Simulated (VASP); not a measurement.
## Si3Ge: relaxation of cell and atoms with PBE

The system is Si3Ge.

```xyz
4
Lattice="1.4206 0.8202 9.2794 -1.4206 0.8202 9.2794 0.0000 -1.6404 9.2794" Properties=species:S:1:pos:R:3 pbc="T T T"
Si    0.0000    0.0000   20.8786
Si    0.0000    0.0000    6.9595
Si    0.0000    0.0000   13.9191
Ge    0.0000    0.0000    0.0000
```

* Program: VASP 6.6.1
* Task: relaxation of cell and atoms
* Functional: PBE
* Potentials or basis: VASP PAW PBE potentials, release 64 (Si, Ge_d)
* Cutoff: 600 eV
* k mesh: 6 × 6 × 6
* Occupations: gaussian, width 0.1 eV
* Spin: no spin polarisation
* Dipole correction: no
* Further INCAR settings: ALGO = Normal; EDIFF = 1e-06; IBRION = 2; EDIFFG = -0.04; NSW = 90; ISIF = 3

| Item | Value |
| --- | --- |
| Relaxed volume | 16.16 Å³/atom |
| Relaxed cell | a = 10.055 Å, b = 10.055 Å, c = 10.055 Å, α = 15.67°, β = 15.67°, γ = 15.67° |
| Space group after relaxing (to 0.1 Å) | R-3m (No. 166) |
| Energy gained by relaxing | 56.5 meV/atom |
| Ionic steps | 9 |
| Pressure after relaxing | 0.0 GPa |
| Largest force after relaxing | 0.034 eV/Å |

Forces on the atoms (eV/Å):
```
Si   0.000  0.000 -0.034
Si   0.000  0.000  0.034
Si   0.000  0.000  0.000
Ge   0.000  0.000  0.000
```

Stress tensor (GPa, compression positive):
```
-0.07  0.00  0.00
 0.00 -0.07  0.00
 0.00  0.00  0.06
```

Step by step:
| step | energy change (eV) | largest force (eV/Å) | pressure (GPa) | volume (Å³) |
| --- | --- | --- | --- | --- |
| 1 | 0.0000 | 0.5355 | 0.42 | 64.87 |
| 2 | -0.0428 | 0.5235 | -2.14 | 65.27 |
| 3 | -0.1447 | 0.3198 | -2.48 | 66.40 |
| 4 | -0.1667 | 0.0809 | -2.20 | 68.45 |
| 5 | -0.1962 | 0.1330 | -2.73 | 67.53 |
| 6 | -0.2150 | 0.0214 | -0.74 | 65.56 |
| 7 | -0.2152 | 0.0309 | -0.75 | 65.70 |
| 8 | -0.2244 | 0.0002 | -0.39 | 65.03 |
| 9 | -0.2259 | 0.0340 | -0.02 | 64.64 |

Final structure:
```xyz
4
Lattice="1.3709 0.7915 9.9298 -1.3709 0.7915 9.9298 0.0000 -1.5829 9.9298" Properties=species:S:1:pos:R:3 pbc="T T T"
Si    0.0000    0.0000   22.5729
Si    0.0000    0.0000    7.2165
Si    0.0000    0.0000   14.8947
Ge    0.0000    0.0000    0.0000
```

Levels at points of the mesh, in eV from the Fermi level:
| k point | band 9 | band 10 | band 11 | band 12 | band 13 | band 14 | band 15 | band 16 |
| --- | --- | --- | --- | --- | --- | --- | --- | --- |
| (0.00, 0.00, 0.00) | -8.72 | -6.55 | -0.61 | -0.24 | 7.91 | 8.72 | 8.72 | 9.26 |
| (0.50, 0.00, 0.00) | -6.08 | -5.60 | -5.15 | -2.88 | -2.56 | -0.23 | 0.31 | 3.74 |
| (0.50, 0.50, 0.00) | -6.19 | -5.04 | -5.00 | -3.25 | -3.12 | 0.80 | 0.87 | 2.10 |
| (0.50, 0.50, 0.50) | -9.79 | -4.55 | -3.88 | 3.36 | 4.69 | 8.71 | 8.71 | 9.22 |

Run time: 25 min on 1 thread of Intel(R) Xeon(R) 6975P-C (Granite Rapids), on a shared host, peak memory 1 GiB.

Caveat: the k points lie up to 0.44 Å⁻¹ apart in the final cell; the highest band isn't always empty, so the run may have too few bands.

Checking the settings:

There is a warning in the output of the VASP run above:

```
Your highest band is occupied at some k-points! Unless you are
performing a calculation for an insulator or semiconductor, without
unoccupied bands, you have included TOO FEW BANDS!! Please increase
the parameter NBANDS in file INCAR to ensure that the highest band
is unoccupied at all k-points. It is always recommended to include
a few unoccupied bands to accelerate the convergence of
molecular-dynamics runs (even for insulators or semiconductors),
since the presence of unoccupied bands improves wavefunction
prediction and helps to suppress 'band-crossings'.
```

With 17 bands the highest one wasn't always empty. A run without an empty band can't tell whether further states should be occupied, and if they should, its results are off.

The run was repeated with this line in the INCAR, all else as before:

```
NBANDS = 24
```

The warning no longer appears.

|  | first run | second run |
| --- | --- | --- |
| relaxed volume per atom (Å³) | 16.16 | 16.13 |
| relaxed length of the first cell vector (Å) | 10.055 | 10.044 |

Here the values hardly move, which could only be known by checking.

Both runs used VASP 6.6.1, the later one in a build with local bug fixes. The second took 73 min on one core of an Intel Xeon 6975P-C, on a shared host.

Launch command:

```sh
cat potpaw_PBE.64/Si/POTCAR potpaw_PBE.64/Ge_d/POTCAR > POTCAR
mpirun -np 1 vasp_std > vasp.out
```
